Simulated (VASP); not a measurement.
SnO2: dielectric tensor with r2SCAN

Crystal: SnO2.

```
Sn O
1.0
     4.76058    0.00000    0.00000
     0.00000    4.76058    0.00000
     0.00000    0.00000    3.20008
Sn O
2 4
Direct
  0.00000 0.00000 0.00000
  0.50000 0.50000 0.50000
  0.30588 0.30588 0.00000
  0.19412 0.80588 0.50000
  0.80588 0.19412 0.50000
  0.69412 0.69412 0.00000
```

| Quantity | Value |
| --- | --- |
| Program | VASP 6.6.1 |
| Task | dielectric tensor |
| Functional | r2SCAN |
| Potentials or basis | VASP PAW PBE potentials, release 64 (Sn_d, O) |
| Cutoff | 520 eV |
| k mesh | 4 × 4 × 6 |
| Occupations | gaussian, width 0.01 eV |
| Spin | no spin polarisation |
| Dipole correction | no |
| Further INCAR settings | ALGO = Normal; EDIFF = 1e-08 |

```yaml
Band_gap_on_the_k_mesh: 1.79 eV
Electronic_dielectric_tensor_diagonal: 3.87, 3.87, 4.20
Born_charges_mean_of_the_diagonal: Sn +4.20; O -2.10 e
```

Levels at points of the mesh, in eV from the valence-band top:
```
           k point  band 22  band 23  band 24  band 25  band 26  band 27  band 28  band 29  band 30  band 31
(0.00, 0.00, 0.00)    -1.22    -1.22    -0.78    -0.78     0.00     1.79     6.82     7.05     7.05    11.10
(0.50, 0.00, 0.00)    -1.97    -1.17    -1.17    -0.62    -0.62     5.00     5.00     7.81     7.81    11.89
(0.50, 0.50, 0.00)    -1.96    -1.30    -1.30    -0.92    -0.92     5.45     5.45     8.22     8.22    11.92
(0.00, 0.00, 0.50)    -2.59    -1.67    -1.67    -1.27    -1.27     6.87     6.87    10.53    10.53    11.56
(0.50, 0.00, 0.50)    -1.73    -1.11    -1.11    -0.69    -0.69     7.15     7.15     8.85     8.85    11.93
(0.50, 0.50, 0.50)    -2.35    -0.96    -0.96    -0.85    -0.85     5.52     5.52     9.65     9.65    11.91
```

Electronic dielectric tensor:
```
3.87 0.00 0.00
0.00 3.87 0.00
0.00 0.00 4.20
```

Born effective charge tensors (e):
atom 1, Sn
```
4.08 0.40 0.00
0.40 4.08 0.00
0.00 0.00 4.44
```
atom 2, Sn
```
 4.08 -0.40  0.00
-0.40  4.08  0.00
 0.00  0.00  4.44
```
atom 3, O
```
-2.04 -0.66  0.00
-0.66 -2.04  0.00
 0.00  0.00 -2.22
```
atom 4, O
```
-2.04  0.66  0.00
 0.66 -2.04  0.00
 0.00  0.00 -2.22
```
atom 5, O
```
-2.04  0.66  0.00
 0.66 -2.04  0.00
 0.00  0.00 -2.22
```
atom 6, O
```
-2.04 -0.66  0.00
-0.66 -2.04  0.00
 0.00  0.00 -2.22
```

Dipole moments of the cell (e·Å, modulo the quantum; the electronic one includes what the last applied field induces): ionic -33.324, -33.324, -41.601; electronic 4.761, 4.761, -3.187

It took 75 min on 1 thread of Oxide Virtual Turin-like Processor, with other jobs on the host, peak memory 0.4 GiB.

Caveat: spin-orbit coupling is left out, which moves the levels of the heavy elements.

A second look at the settings:

The output of the VASP run above holds a warning:

```
One or more components of EFIELD_PEAD are too large for comfort. In
all probability, you are too near to the onset of Zener tunneling.
Possible SOLUTIONS:
) Choose a smaller electric field.
) Use a less dense grid of k-points.
```

The finite field is too strong for this gap and k mesh. Near the onset of Zener tunnelling the polarised state is no longer stable, and the response needn't be linear. A weaker field also needs a tight EDIFF, as the signal shrinks with it.

The run was repeated with this line in the INCAR, and nothing else changed:

```
EFIELD_PEAD = 0.002 0.002 0.002
```

The warning no longer appears.

|  | first run | second run |
| --- | --- | --- |
| electronic dielectric constant, mean of the diagonal | 3.98 | 3.97 |
| largest Born charge in size, mean of the diagonal (e) | 4.20 | 4.19 |

Here the values hardly move, which could only be known by checking.

Both runs used VASP 6.6.1, the later one in a build with local bug fixes. The second took 23 min on one core of an Intel Xeon Platinum 8375C, on a shared host.

The run was launched with:

```sh
cat potpaw_PBE.64/Sn_d/POTCAR potpaw_PBE.64/O/POTCAR > POTCAR
mpirun -np 1 vasp_std > vasp.out
```
